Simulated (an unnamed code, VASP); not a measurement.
# MoP: VASP beside the unnamed code, part 3 of 3

Wanted: the spread between two codes on one cell, functional and k mesh. The structure shown comes from an earlier run, which isn't shown and may have moved the atoms alone.

VASP 6.6.1 and the unnamed code.

So far: Set-up; the unnamed code: elastic constants, LDA, pair 1; VASP: elastic constants, LDA, pair 1; Side by side.

### Step 5. The unnamed code: elastic constants, LDA, pair 2

Level of this step: the unnamed code beside VASP: Kohn-Sham DFT, plane waves, LDA (unnamed code).

Elastic constants are differences of stresses under small strains, so they test the stress and the mesh. The cell compared in this pair holds 28.71 Å³, against 28.26 Å³ for the pair before.

The structure shown comes from an earlier run, which isn't shown and may have moved the atoms alone.

Input file input.yaml:

```yaml
crystal:
  lattice:
    - [3.223, 0.0, 0.0]
    - [-1.6115, 2.7911998764, 0.0]
    - [0.0, 0.0, 3.191]
  atoms:
    - { symbol: Mo, position: [0.0, 0.0, 0.0] }
    - { symbol: P, position: [0.3333333333, 0.6666666667, 0.5] }
kpoints:
  mp_grid: { grid: [12, 12, 12] }
hamiltonian:
  xc: lda
scf:
  occupations: { method: gaussian, width: 0.1 }
output:
  forces: true
  stress: true
  eigenvalues: true
elastic:
  mode: relaxed_ion
  stencil: two_point
```

Launch:

```
$ dft run input.yaml --threads 4 --pin off --max-ram 8192MiB --backend cpu --events-out ev --progress --plain --runs-dir out
```

Numbers of over 12 decimals in the logs are rounded to 6 here.

The log of the run:

```text
[...]
Crystal: 2 atoms, lattice volume = 28.706 Å³
Basis set: ecut = 420 eV, 551 PW (Γ)
Bands: 14, of which v1, the nominal top of the filled ones, is band 10 counted from 1 (9 counted from 0)
Symmetry: 12 space group operations
[...]
k-points: 133 of 1728 (time reversal used)
[...]
2.000e-3       9.6508       -5570.3611892       4   24605    581   relax 0 steps, max|allowed force component| 1.85e-17 eV/Å
[...]
δ    σ_23 (GPa)             F (eV)   n_scf  n_hpsi   n_pw
    -2.000e-3      -0.3359       -5570.3644164       6   87266    580   relax 2 steps, max|allowed force component| 1.70e-5 eV/Å
     2.000e-3       0.3359       -5570.3644164       6   87322    580   relax 2 steps, max|allowed force component| 1.70e-5 eV/Å
[key lines of the parts left out:]
SCF converged after 9 iterations
Free energy (F): -5570.364474 eV
Fermi energy:    17.002589 eV
P = ⅓ Tr σ = -7.2259 GPa (-72.259 kbar)
```

The job ended after 44 s (4 threads of Arm Neoverse V2, shared host; peak memory 0.52 GiB).

### Step 6. VASP: elastic constants, LDA, pair 2

The same cell, functional (in two slightly different forms), mesh and smearing now go to VASP, with its own data sets.

Input file INCAR:

```
SYSTEM = MoP
PREC = Accurate
ENCUT = 500
EDIFF = 1E-08
NELM = 120
ISMEAR = 0
SIGMA = 0.1
LREAL = .FALSE.
ALGO = Normal
GGA = PW92
NBANDS = 15
LASPH = .TRUE.
LORBIT = 11
LWAVE = .FALSE.
LCHARG = .FALSE.
ISIF = 3
IBRION = 6
NFREE = 2
POTIM = 0.015
NSW = 1
GGA_COMPAT = .FALSE.
KPAR = 2
```

Input file POSCAR:

```
MoP
1.0
    3.2230000000      0.0000000000      0.0000000000
   -1.6115000000      2.7911998764      0.0000000000
    0.0000000000      0.0000000000      3.1910000000
Mo P
1 1
Direct
    0.0000000000      0.0000000000      0.0000000000
    0.3333333333      0.6666666667      0.5000000000
```

Input file KPOINTS:

```
Automatic mesh
0
Gamma
12 12 12
0 0 0
```

The projector-augmented-wave data sets are Mo_sv and P (LDA family, release 64).

Launch:

```
$ mpirun -np 2 vasp_std
```

The log of the run:

```text
[banner, memory and clock lines left out]
running    2 mpi-ranks, on    1 nodes
[...]
[... a notice as in an earlier step ...]

 LDA part: xc-table for (Slater(with rela. corr.)+PW92), standard interpolation
 POSCAR, INCAR and KPOINTS ok, starting setup
[...]
entering main loop
       N       E                     dE             d eps       ncg     rms          rms(c)
DAV:   1     0.120777887729E+03    0.12078E+03   -0.96888E+03  3990   0.117E+03
DAV:   2    -0.179884297081E+02   -0.13877E+03   -0.13580E+03  4753   0.333E+02
DAV:   3    -0.207158863615E+02   -0.27275E+01   -0.27025E+01  4893   0.454E+01
DAV:   4    -0.207300416741E+02   -0.14155E-01   -0.14153E-01  4760   0.359E+00
[...]
DAV:  11    -0.196972045933E+02    0.67344E-06   -0.83356E-06  4354   0.281E-02    0.156E-02
DAV:  12    -0.196972046448E+02   -0.51498E-07   -0.34007E-07  5075   0.493E-03    0.148E-03
DAV:  13    -0.196972046417E+02    0.30309E-08   -0.17772E-08  3799   0.125E-03
   1 F= -.19697205E+02 E0= -.19694896E+02  d E =-.461762E-02
[... from here on, the cycles between the ionic steps are left out ...]
   2 F= -.19673681E+02 E0= -.19671261E+02  d E =-.483994E-02
   3 F= -.19706224E+02 E0= -.19704004E+02  d E =-.444024E-02
  13 F= -.19693810E+02 E0= -.19691502E+02  d E =-.461585E-02
  14 F= -.19695690E+02 E0= -.19693379E+02  d E =-.462098E-02
  15 F= -.19695690E+02 E0= -.19693379E+02  d E =-.462098E-02
  16 F= -.19695747E+02 E0= -.19693438E+02  d E =-.461784E-02
  17 F= -.19695747E+02 E0= -.19693438E+02  d E =-.461783E-02
  18 F= -.19695689E+02 E0= -.19693378E+02  d E =-.462098E-02
  19 F= -.19695689E+02 E0= -.19693378E+02  d E =-.462098E-02
  20 F= -.19695747E+02 E0= -.19693438E+02  d E =-.461784E-02
  21 F= -.19695747E+02 E0= -.19693438E+02  d E =-.461784E-02
 Finite differences progress:
  Degree of freedom:  10/ 10
  Displacement:        2/  2
  Total:              20/ 20
```

OUTCAR, selected parts (step 6):

```text
  Total       -1.0970988     -1.0970988     -1.4795041      0.0000000      0.0000000      0.0000000
  in kB      -61.2319760    -61.2319760    -82.5750220      0.0000000      0.0000000      0.0000000
  external PRESSURE =     -68.3463246 kB  Pullay stress =       0.0000000 kB

 POSITION                                       TOTAL-FORCE (eV/Angst)
 -----------------------------------------------------------------------------------
      0.00000      0.00000      0.00000        -0.000000      0.000000     -0.194246
     -0.00000      1.86080      1.58050         0.000000     -0.000000      0.194246
 -----------------------------------------------------------------------------------
    total drift:                               -0.000000     -0.000000      0.000168

  FREE ENERGIE OF THE ION-ELECTRON SYSTEM (eV)
  ---------------------------------------------------
  free  energy   TOTEN  =       -19.6957471750 eV

  energy  without entropy=      -19.6911293357  energy(sigma->0) =      -19.69343826

[... 1 part as in an earlier step ...]

[... 2 further parts left out ...]
[key lines of the parts left out:]
E-fermi :  11.8176
```

Levels, forces or a CONTCAR printed for this step are those of its last displaced cell, not of the structure at rest.

### Step 7. Differences

What differs besides the data sets and the points named for the pairs above, as far as they apply: the cutoff is 420 eV in the unnamed code and 500 eV in VASP. Total energies have different zeros and are not compared.

Compared:

```
 quantity  unnamed  VASP  difference
C11 (GPa)   339.1  346.4     -2.10 %
C22 (GPa)   339.1  346.4     -2.10 %
C33 (GPa)   484.8  492.9     -1.63 %
C12 (GPa)   117.0  123.8     -5.56 %
C13 (GPa)   143.8  151.1     -4.81 %
C23 (GPa)   143.8  151.1     -4.81 %
C44 (GPa)   167.9  168.0     -0.06 %
C55 (GPa)   167.9  168.0     -0.06 %
C66 (GPa)   111.1  111.3     -0.17 %
```

### Step 8. Results

```json
{
  "difference in C66 (elastic constants, LDA, pair 1)": "66 %",
  "difference in C12 (elastic constants, LDA, pair 2)": "-5.6 %"
}
```

**Reading.** The difference in C66 is 66 % (elastic constants, LDA, pair 1), beyond the 5 % picked in this series as the mark of a large difference. What causes the difference of the elastic constants, LDA, pair 1 pair stays open here; the unnamed code's own log doubts the convergence of this run. Such differences can come from data sets, numerical settings and the points named under the comparisons, not from the functional's error against experiment.

### Going back: elastic constants of a cell under stress

The cell of VASP's elastic run in step 6 isn't at equilibrium: it stands at a pressure of -6.9 GPa. IBRION = 6 differentiates the stress times the volume, which gives the slope of stress against strain only at zero stress. Otherwise the constants that change the volume, C11 to C33, come out too low in a compressed cell and too high in a stretched one, each by about the size of the stress along its axis, and VASP doesn't warn of it.

The slopes can be measured directly. The cell is stretched and compressed by 1 % along x, y and z, the atoms are relaxed in each of the six cells, and the stresses are differenced. Six more cells at 0.5 % test the step. Changes to INCAR:

```diff
-ISIF = 3
+ISIF = 2
-IBRION = 6
+IBRION = 2
-NFREE = 2
-POTIM = 0.015
-NSW = 1
+NSW = 40
+EDIFFG = -0.002
```

The first run was on 2 MPI ranks of Intel Xeon Platinum 8488C (Sapphire Rapids), shared host. The new runs used another build of VASP 6.6.1, on 2 MPI ranks of AMD EPYC (Zen 4) in a virtual machine, shared host. In GPa, with Cij and Cji averaged:

| constant | first run | from ±1 % | from ±0.5 % | unnamed code |
| --- | --- | --- | --- | --- |
| C11 | 346.4 | 340.1 | 340.2 | 339.1 |
| C12 | 123.8 | 117.8 | 117.7 | 117.0 |
| C13 | 151.1 | 143.6 | 143.5 | 142.7 |
| C33 | 492.9 | 485.4 | 485.7 | 484.8 |
| mean of the nine (Voigt bulk modulus) | 226.4 | 219.5 | 219.5 | 218.7 |

Halving the strain moves no constant by more than 0.4 GPa. On average the direct constants lie 6.9 GPa below the first ones, close to the 6.9 GPa expected from the pressure. The unnamed code's mean less VASP's goes from -7.8 to -0.8 GPa. The shear constants weren't repeated. Relaxing the cell to zero stress before an elastic run avoids the question.

[Lines on the potential files, build, host, timing and source positions are cut from VASP's logs without a mark.]

[Logs are printed without paths, hosts, clocks, repeated set-up lines and the standing remarks that a program may print on its own settings, such as how far it seeks lower states.]

[Hosts, paths, dates, database ids (printed as entryN), source tags and the programs' standing remarks are cut or masked in the printed files.]

[VASP runs that did not converge can be left out without a line of their own.]
